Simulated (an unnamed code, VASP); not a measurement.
# Te2Pt: VASP beside the unnamed code, part 2 of 2

Wanted: the spread between two codes on one cell, functional and k mesh. The cell is taken from a series of runs on this material, whose earlier steps may have relaxed, scaled, displaced or heated it; both programs get it as it stands.

VASP 6.6.1 and the unnamed code.

So far: The structure; VASP: zone-centre phonons, LDA, pair 1.

## (3) the unnamed code: zone-centre phonons, LDA, pair 1

Level of this step: the unnamed code beside VASP: Kohn-Sham DFT, plane waves, LDA (unnamed code).

The unnamed code runs on its PAW soft_1 files.

The same cell, functional (in two slightly different forms) and mesh now go to the unnamed code, which takes its cutoff from its data sets.

File input.yaml:

```yaml
crystal:
  lattice:
    - [4.094999156, 0.0, 0.0]
    - [-2.047499578, 3.4099743245, 0.0]
    - [0.0, 0.0, 30.424]
  atoms:
    - { symbol: Pt, position: [0.0, 0.0, 0.328687878] }
    - { symbol: Te, position: [0.3370992285, 0.674198457, 0.3724937975] }
    - { symbol: Te, position: [0.6629007715, 0.325801543, 0.2848819585] }
  periodic: [true, true, false]
kpoints:
  mp_grid: { grid: [9, 9, 1] }
hamiltonian:
  xc: lda
  pseudopotentials: { kind: paw, paw: { folder: soft_1 }, xc_functional: pbe }
scf:
  occupations: { method: fixed }
output:
  eigenvalues: true
phonons:
  method: dfpt
```

Run with:

```sh
$ dft run input.yaml --threads 4 --pin off --max-ram 16384MiB --backend cpu --events-out ev --progress --plain --runs-dir out
```

Numbers of over 12 decimals in the logs are rounded to 6 here.

Output:

```text
Warning: crystal.symmetry: narrowed to the stabiliser of the run's FFT grids — unitary ops 4 → 2. A phonons.method: dfpt run fills in the rows of the dynamical matrix that it does not solve by its symmetry operations, which is exact only for operations that map its FFT grids onto themselves: filled in by any other, the frequencies could depend on the order in which like atoms are typed, or, by more than the grids' own error, on where the crystal sits among the grids' points. Excluded: 2 operations. The run can therefore solve more perturbations, solve them on more k-points, or both, and cost more. [rest of the remark cut]
Engine: dft, aarch64-unknown-linux-gnu
Pseudopotentials: kind: paw
Pseudopotential: Pt, paw, valence charge 18, recommended cutoff 420 eV (normal), soft_1/Pt.paw
Pseudopotential: Te, paw, valence charge 16, recommended cutoff 420 eV (normal), soft_1/Te.paw
Functional definition: SPW92
  exchange = slater_x
  correlation = pw_c
Crystal: 3 atoms, lattice volume = 424.836 Å³
Basis set: ecut = 420 eV, 8361 PW (Γ), exchange–correlation on 60×60×432 points (8 copies of the dense FFT grid, shifted against one another)
Bands: 30, of which v1, the nominal top of the filled ones, is band 25 counted from 1 (24 counted from 0)
Symmetry: 4 space group operations
k-points: 25 of 81 (irreducible under 2 space group operations, time reversal used)
Non-local potential: Pt, projectors of the file, l = 0: 3, l = 1: 2, l = 2: 2, l = 3: 1
Non-local potential: Te, projectors of the file, l = 0: 2, l = 1: 2, l = 2: 2, l = 3: 1
PAW form: soft (Blöchl's): semilocal exchange-correlation on the pseudo side does not see the compensation charge
PAW frozen core: Pt, regenerated for the run's functional, and the local potential with it (the file was generated under x = pbe(κ = 0.804, μ = 0.219515), c = pbe(β = 0.066725))
PAW frozen core: Te, regenerated for the run's functional, and the local potential with it (the file was generated under x = pbe(κ = 0.804, μ = 0.219515), c = pbe(β = 0.066725))
PAW one-centre angular grid: Pt, 590 points (default); XC on 64 Gauss nodes
PAW one-centre angular grid: Te, 590 points (default); XC on 64 Gauss nodes
Initial density: superposition of atomic densities (neutral atoms: chi_scale 0, normalization atom)
Initial wavefunctions: pseudopotential atomic-orbital guess
Functional: x = slater, c = lda
SCF iter   1: F=—  HF=-25902.195159 eV  |F-HF|=—  |Δ(HF+E_count)|=         —  Δρ=2.50e-2  dr2=2.49e0  ethr=3.10e-3  ⟨swp⟩=7.5  Hψ=3585  notcnv=0  defer=72
preconditioner: auto → Resta (q_TF=auto, 1.910 Å⁻¹)  ε∞=2.0  [insulator: Δε(μ)=1.044 eV  Ē_g=8.530 eV  n_scr=56 (ndim 8)  ℏωp=8.5 eV  f_vac=0.776  ε∞_Penn≈2.0  vacuum switching on, ρ_ref=5.3e-3 e/Å³]
SCF iter   2: F=—  HF=-25901.979886 eV  |F-HF|=—  |Δ(HF+E_count)|=   2.15e-1  Δρ=1.41e-2  dr2=1.85e0  ethr=3.10e-3  ⟨swp⟩=4.0  Hψ=1950  notcnv=0  defer=75
SCF iter   3: F=—  HF=-25901.648069 eV  |F-HF|=—  |Δ(HF+E_count)|=   3.32e-1  Δρ=6.58e-3  dr2=9.53e-2  ethr=3.10e-3  ⟨swp⟩=3.0  Hψ=1342  notcnv=0  defer=75
SCF iter   4: F=—  HF=-25901.619366 eV  |F-HF|=—  |Δ(HF+E_count)|=   2.87e-2  Δρ=9.47e-4  dr2=2.14e-3  ethr=1.91e-4  ⟨swp⟩=3.2  Hψ=1374  notcnv=0  defer=75
SCF iter   5: F=—  HF=-25901.619214 eV  |F-HF|=—  |Δ(HF+E_count)|=   1.52e-4  Δρ=2.27e-4  dr2=1.57e-4  ethr=4.27e-6  ⟨swp⟩=3.3  Hψ=1722  notcnv=0  defer=75
SCF iter   6: F=—  HF=-25901.619201 eV  |F-HF|=—  |Δ(HF+E_count)|=   1.29e-5  Δρ=5.02e-5  dr2=1.84e-5  ethr=3.13e-7  ⟨swp⟩=4.3  Hψ=1868  notcnv=0  defer=75
SCF iter   7: F=—  HF=-25901.619207 eV  |F-HF|=—  |Δ(HF+E_count)|=   6.27e-6  Δρ=7.98e-6  dr2=3.18e-7  ethr=3.68e-8  ⟨swp⟩=2.6  Hψ=1119  notcnv=0  defer=75
SCF iter   8: F=—  HF=-25901.619310 eV  |F-HF|=—  |Δ(HF+E_count)|=   1.03e-4  Δρ=2.31e-6  dr2=3.46e-8  ethr=6.35e-10  ⟨swp⟩=4.0  Hψ=1728  notcnv=0  defer=75
SCF iter   9: F=—  HF=-25901.619310 eV  |F-HF|=—  |Δ(HF+E_count)|=   7.02e-9  Δρ=4.79e-7  dr2=1.43e-9  ethr=6.93e-11  ⟨swp⟩=3.6  Hψ=1602  notcnv=0  defer=75
SCF iter  10: F=-25901.619310 eV  HF=-25901.619310 eV  |F-HF|=4.00e-11  |Δ(HF+E_count)|=   1.72e-9  Δρ=6.01e-8  dr2=1.65e-11  ethr=1.00e-12  ⟨swp⟩=29.1  Hψ=9111  notcnv=0
SCF 1 converged in 10 iterations: F = -25901.619310 eV  dr2 = 1.65e-11
  greatest PAW one-centre occupation: 1.000 electrons in one spin orbital (limit 2), on the Pt atom at site 0 (counted from 0), in its partial waves of l = 0
DFPT response loops at Γ: preconditioner auto → none (the input reference at scf.mixing.eps_inf says where Resta's filter doesn't serve); β = 0.50; Broyden in place of MSR1
SCF converged after 10 iterations
Free energy (F): -25901.619310 eV
Harris-Foulkes:  -25901.619310 eV  (|F-HF|=4.00e-11)
Internal energy: -25901.619310 eV  (E = F + TS)
E sigma→0 (E₀):  -25901.619310 eV
Fermi energy:    -4.934363 eV
--- Per-component energies (eV) ---
  E_band       = -1609.187158
  E_kinetic    = 944.843871
  E_local      = -106436.861634  (includes V_loc(G=0)·N_el)
  E_nonlocal   = 353.026695
  E_hartree    = 52563.760464
  E_xc         = -475.353331
  E_vxc        = -476.703814  (∫ρ·V_xc dr)
  E_paw        = -18244.556327  (= ΣΔE_a)
  E_vpaw       = -1121.014218  (= ΣTr[D̂ρ^β])
  E_aug_tail   = 0.001204  (compensation charges beyond the density's cutoff)
  E_ewald      = 45391.698556
  E_core_change = 1.821192  (= ΣΔE_core)
  E_smearing   = -0.000000  (= −TS)
  E_closure    = -0.000000  (closes the sum)
  Σ components = -25901.619310   (vs F -25901.619310, Δ=0.00e0)
--- Band table (eV; the first three rows and the last of 25) ---
  k-point 0: bands = [... 21 lower, -6.8482, -5.6532, -5.2461, -4.9344, -2.6360, -2.6283, -1.1482 (-1.1483°), -1.0443, ... 1 higher]
  k-point 1: bands = [... 21 lower, -7.1047, -5.4315, -5.3733, -5.3492, -3.4653, -2.8329, -0.7481 (-0.7484°), -0.5613, ... 1 higher]
  k-point 2: bands = [... 21 lower, -7.6227, -6.0843, -5.8498, -5.1102, -4.3179, -3.0230, -1.0842 (-1.0842°), -0.1184, ... 1 higher]
  k-point 24: bands = [... 21 lower, -8.1492, -7.0114, -6.9210, -5.7609, -4.1257, -3.4590, -0.2387, 0.2455, ... 1 higher]
  ° read free of the cell's end (the report's vacuum.weakly_bound_levels)
--- Phonons (Γ-DFPT): 9 representative perturbations + reference, on 25 of 81 k-points (Σ response iterations 41) ---
  ASR residual: 2.040e-4 → 0.000e0 eV/Å²; symmetrization residual: 6.512e-5 eV/Å²
  The last average, over the group as it would stand without the narrowing to the FFT grids, took up to 1.556e-5 eV/Å² of the zone centre's force constants
  ASR residual per site (eV/Å²): 2.04e-4 8.11e-5 6.96e-5
  Γ frequencies (cm⁻¹): 0.00 0.00 0.00 128.49 134.37 156.33 171.20 174.80 183.56
  non-analytic LO–TO correction: not included (Born effective charges unavailable; polar crystals: no LO–TO splitting at Γ)
```

It took 1.8 min on 4 threads of Arm Neoverse V2, shared host; peak memory 1.4 GiB.

In the SCF lines HF is the Harris–Foulkes energy and dr2 the Hartree energy of the density residual, in eV; the loop may stop once dr2 is under the threshold and the program's other checks hold. Hψ counts applications of the Hamiltonian.

## (4) Comparison

Known differences besides the potentials themselves: the two LDA forms differ slightly; fixed occupations in the unnamed code, narrow Gaussian smearing in VASP; the unnamed code cuts the interaction across the vacuum, VASP repeats the sheet with a dipole correction (LDIPOL); the data sets hold 50 valence electrons in the unnamed code (on its PAW soft_1 files) and 22 in VASP; the cutoff is 420 eV in the unnamed code and 500 eV in VASP; VASP's log shows a relativistic correction to its local exchange, the unnamed code's none. Total energies have different zeros and are not compared.

Compared:

```csv
quantity,unnamed code,VASP,difference
optical mode 1 (cm⁻¹),128.5,128.9,-0.31 %
optical mode 2 (cm⁻¹),134.4,134.7,-0.21 %
optical mode 3 (cm⁻¹),156.3,157.0,-0.43 %
optical mode 4 (cm⁻¹),171.2,171.6,-0.21 %
optical mode 5 (cm⁻¹),174.8,175.1,-0.17 %
optical mode 6 (cm⁻¹),183.6,183.9,-0.18 %
```

Modes are paired by rising frequency, not by their patterns, so a pair may set unlike modes beside each other; they are those without the splitting of longitudinal modes. Where the cell holds vacuum, a pressure given here is an average over it and none of the material.

## (5) VASP: zone-centre phonons, LDA, pair 2

Second derivatives magnify differences that forces hide, and they need a tight electronic threshold.

File INCAR:

```
SYSTEM = Te2Pt
PREC = Accurate
ENCUT = 500
EDIFF = 1E-08
NELM = 120
ISMEAR = 0
SIGMA = 0.01
LREAL = .FALSE.
ALGO = Normal
GGA = CA
NBANDS = 17
LASPH = .TRUE.
LORBIT = 11
LWAVE = .FALSE.
LCHARG = .FALSE.
ISIF = 2
LDIPOL = .TRUE.
IDIPOL = 3
DIPOL = 0.5 0.5 0.329
LVHAR = .TRUE.
IBRION = 8
GGA_COMPAT = .FALSE.
EFERMI = MIDGAP
NELMDL = -8
KPAR = 2
```

File POSCAR:

```
Te2Pt
1.0
    3.9374991884      0.0000000000      0.0000000000
   -1.9687495942      3.5463732974      0.0000000000
    0.0000000000      0.0000000000     30.4240000000
Pt Te
1 2
Direct
    0.0000000000      0.0000000000      0.3286878780
    0.3297525890      0.6595051779      0.3724929681
    0.6702474110      0.3404948221      0.2848827879
```

File KPOINTS:

```
Automatic mesh
0
Gamma
9 9 1
0 0 0
```

PAW data sets: Pt and Te (LDA family, release 64).

Run with:

```sh
$ mpirun -np 2 vasp_std
```

Output:

```text
[... set-up lines as in an earlier step ...]
 entering main loop
       N       E                     dE             d eps       ncg     rms          rms(c)
DAV:   1     0.160661563628E+03    0.16066E+03   -0.62698E+03   850   0.853E+02
DAV:   2     0.280784090096E+01   -0.15785E+03   -0.14940E+03  1396   0.146E+02
DAV:   3    -0.161414702390E+02   -0.18949E+02   -0.18816E+02  1113   0.634E+01
DAV:   4    -0.164981679340E+02   -0.35670E+00   -0.35636E+00  1292   0.103E+01
[...]
DAV:  30    -0.159210193999E+02   -0.25690E-07    0.31726E-10   889   0.335E-05    0.221E-05
DAV:  31    -0.159210194160E+02   -0.16127E-07    0.32198E-10   774   0.240E-05    0.209E-05
DAV:  32    -0.159210194233E+02   -0.72987E-08    0.35209E-10   815   0.124E-05
   1 F= -.15921019E+02 E0= -.15921019E+02  d E =0.000000E+00
 Linear response reoptimize wavefunctions to high precision
DAV:   1    -0.159210194252E+02   -0.19086E-08    0.36789E-10   865   0.103E-05
DAV:   2    -0.159210194253E+02   -0.51841E-10    0.37946E-10   847   0.238E-06
 Linear response DOF=           6
 Linear response progress:
[...]
RMM:   9    -0.432476514324E-01    0.10728E-06    0.12559E-08  1548   0.175E-04    0.105E-04
RMM:  10    -0.432476238824E-01    0.27550E-07    0.16499E-08  1552   0.676E-05    0.467E-05
RMM:  11    -0.432476203397E-01    0.35428E-08   -0.29494E-09  1525   0.513E-05    0.624E-06
 first order change of Fermi-energy  -0.29804E+00
 force on displaced ion       2 direction 2 :   0.000  -6.924   0.183
 Linear response progress:
  Degree of freedom:   6/  6
       N       E                     dE             d eps       ncg     rms          rms(c)
RMM:   1    -0.805279020584E-01   -0.80528E-01    0.88838E-03  2385   0.116E+00
RMM:   2    -0.729366365481E-01    0.75913E-02   -0.33788E-03  1511   0.321E-01    0.228E-01
RMM:   3    -0.703486403015E-01    0.25880E-02   -0.12662E-02  1570   0.393E-01    0.188E-01
RMM:   4    -0.689824764396E-01    0.13662E-02   -0.11647E-03  1447   0.142E-01    0.926E-02
[...]
RMM:  19    -0.692003820854E-01    0.32683E-06    0.40699E-08  1619   0.458E-05    0.128E-05
RMM:  20    -0.692000984012E-01    0.28368E-06   -0.50921E-08  1642   0.446E-05    0.688E-06
RMM:  21    -0.692000930054E-01    0.53958E-08   -0.10464E-08  1460   0.123E-05    0.429E-06
 first order change of Fermi-energy   0.37136E+00
 force on displaced ion       2 direction 3 :   0.000   0.182  -9.209
 Linear response finished
```

Hardware: 2 MPI ranks of Intel Xeon Platinum 8259CL at 2.50GHz (Skylake/Cascade Lake), shared host.

OUTCAR, selected parts (step 5):

```text
  Total       -0.5347166     -2.2735824      0.0728332      0.0000000     -0.0033213      0.0000000
  in kB       -2.0165686     -8.5743270      0.2746748      0.0000000     -0.0125254      0.0000000
  external PRESSURE =      -3.4387403 kB  Pullay stress =       0.0000000 kB

 POSITION                                       TOTAL-FORCE (eV/Angst)
 -----------------------------------------------------------------------------------
      0.00000      0.00000     10.00000         0.000000      0.000000      0.000000
      0.00000      2.33885     11.33273         0.000000     -0.001311      0.032853
      1.96875      1.20752      8.66727        -0.000000      0.001311     -0.032853
 -----------------------------------------------------------------------------------
    total drift:                                0.000000     -0.000001     -0.000010

[... 1 part as in an earlier step ...]

[... 1 further part left out ...]
```

## (6) the unnamed code: zone-centre phonons, LDA, pair 2

The same cell, functional (in two slightly different forms) and mesh now go to the unnamed code, which takes its cutoff from its data sets.

The cell is taken from a series of runs on this material, whose earlier steps may have relaxed, scaled, displaced or heated it; both programs get it as it stands.

input.yaml, the sections that differ from step 3:

```yaml
crystal:
  lattice:
    - [3.9374991884, 0.0, 0.0]
    - [-1.9687495942, 3.5463732974, 0.0]
    - [0.0, 0.0, 30.424]
  atoms:
    - { symbol: Pt, position: [0.0, 0.0, 0.328687878] }
    - { symbol: Te, position: [0.329752589, 0.6595051779, 0.3724929681] }
    - { symbol: Te, position: [0.670247411, 0.3404948221, 0.2848827879] }
  periodic: [true, true, false]
# kpoints, hamiltonian, scf, output, phonons: as in step 3
```

Run with:

```sh
$ dft run input.yaml --threads 4 --pin off --max-ram 16384MiB --backend cpu --events-out ev --progress --plain --runs-dir out
```

Output:

```text
[...]
Crystal: 3 atoms, lattice volume = 424.836 Å³
Basis set: ecut = 420 eV, 8357 PW (Γ), exchange–correlation on 60×60×432 points (8 copies of the dense FFT grid, shifted against one another)
Bands: 30, of which v1, the nominal top of the filled ones, is band 25 counted from 1 (24 counted from 0)
Symmetry: 4 space group operations
[...]
k-point 24: bands = [... 21 lower, -7.9617, -7.2348, -6.8933, -5.6465, -4.2054, -3.3047, -0.6142, 0.2176, ... 1 higher]
  ° read free of the cell's end (the report's vacuum.weakly_bound_levels)
[...]
ASR residual: 7.102e-5 → 0.000e0 eV/Å²; symmetrization residual: 6.234e-5 eV/Å²
[...]
ASR residual per site (eV/Å²): 7.10e-5 1.62e-5 2.67e-5
  Γ frequencies (cm⁻¹): 0.00 0.00 0.00 128.89 134.00 156.31 170.05 177.81 181.76
[...]
[key lines of the parts left out:]
SCF converged after 10 iterations
Free energy (F): -25901.619239 eV
Fermi energy:    -4.935183 eV
```

Wall time 1.8 min (4 threads of Arm Neoverse V2, shared host); peak memory 1.4 GiB.

## (7) Side by side

What differs besides the data sets and the points named for the pairs above, as far as they apply: the data sets hold 50 valence electrons in the unnamed code (on its PAW soft_1 files) and 22 in VASP. Total energies have different zeros and are not compared.

The two programs side by side:

```
             quantity  unnamed  VASP  difference
optical mode 1 (cm⁻¹)   128.9  129.2     -0.26 %
optical mode 2 (cm⁻¹)   134.0  134.3     -0.25 %
optical mode 3 (cm⁻¹)   156.3  157.0     -0.42 %
optical mode 4 (cm⁻¹)   170.1  170.5     -0.24 %
optical mode 5 (cm⁻¹)   177.8  178.0     -0.12 %
optical mode 6 (cm⁻¹)   181.8  182.1     -0.19 %
```

Modes are paired by rising frequency, not by their patterns, so a pair may set unlike modes beside each other; they are those without the splitting of longitudinal modes. Where the cell holds vacuum, a pressure given here is an average over it and none of the material.

## (8) Outcome

- r.m.s. difference of the optical zone-centre modes, each program's sorted by frequency (zone-centre phonons, LDA, pair 1): 0.41 cm⁻¹
- r.m.s. difference of the optical zone-centre modes, each program's sorted by frequency (zone-centre phonons, LDA, pair 2): 0.41 cm⁻¹

In words: The r.m.s. difference of the optical zone-centre modes, each program's sorted by frequency is 0.41 cm⁻¹ (zone-centre phonons, LDA, pair 1). The data sets hold unlike numbers of valence electrons (50 in the unnamed code and 22 in VASP), so part of the differences may come from the potentials. Such differences can come from data sets, numerical settings and the points named under the comparisons, not from the functional's error against experiment.

## A check: the dipole correction in a response run

The input of VASP's phonon run in step 5 combines linear response (IBRION = 8) with the dipole correction (LDIPOL). VASP doesn't warn of that, but in this version the combination can spoil the modes that move atoms along the normal.

The rerun leaves the dipole correction out. Changes to INCAR:

```diff
-LDIPOL = .TRUE.
-IDIPOL = 3
-DIPOL = 0.5 0.5 0.329
-LVHAR = .TRUE.
-KPAR = 2
+KPAR = 8
```

KPAR shares the k points among the ranks. The runs side by side:

| run | LDIPOL |
| --- | --- |
| first run | on |
| rerun | off |
| finite displacements | on |

The modes in cm⁻¹, with imaginary ones negative and each column sorted, so that a row need not be the same vibration throughout:

| no. | first run | rerun | finite displacements | unnamed code, unchanged |
| --- | --- | --- | --- | --- |
| 1 | -2.6 | 0.0 | 0.0 | 0.0 |
| 2 | 0.0 | 0.0 | 0.0 | 0.0 |
| 3 | 0.0 | 0.0 | 0.0 | 0.0 |
| 4 | 129.2 | 129.2 | 129.3 | 128.9 |
| 5 | 134.3 | 134.3 | 134.3 | 134.0 |
| 6 | 157.0 | 156.9 | 156.9 | 156.3 |
| 7 | 170.5 | 170.5 | 170.5 | 170.1 |
| 8 | 178.0 | 178.0 | 178.1 | 177.8 |
| 9 | 182.1 | 182.2 | 182.2 | 181.8 |

Finite displacements (IBRION = 6) are an independent check, and do work with the dipole correction. Row by row, the rerun and that check differ by at most 0.1 cm⁻¹. The first run was on 2 MPI ranks of Intel Xeon Platinum 8259CL at 2.50GHz (Skylake/Cascade Lake), shared host. The new runs used another build of VASP 6.6.1, on 8 MPI ranks of AMD EPYC (Zen 3) in a virtual machine, shared host.

Other runs of this study shared this setting, and were rerun too (modes are numbered from the lowest):

| run | quantity | first | rerun |
| --- | --- | --- | --- |
| LDA phonon run, first cell vector 4.095 Å | mode 1 (cm⁻¹) | -2.6 | 0.0 |
|  | mode 4 (cm⁻¹) | 128.9 | 128.9 |

Row by row, the first run and the rerun differ by at most 2.6 cm⁻¹. Row by row, the rerun and the unnamed code differ by at most 0.7 cm⁻¹. The other numbers above are still those of the first settings.

[Lines on the potential files, build, host, timing and source positions are cut from VASP's logs without a mark.]

[Logs are printed without paths, hosts, clocks, repeated set-up lines and the standing remarks that a program may print on its own settings, such as how far it seeks lower states.]

[Hosts, paths, dates, database ids (printed as entryN), source tags and the programs' standing remarks are cut or masked in the printed files.]

[VASP runs that did not converge can be left out without a line of their own.]
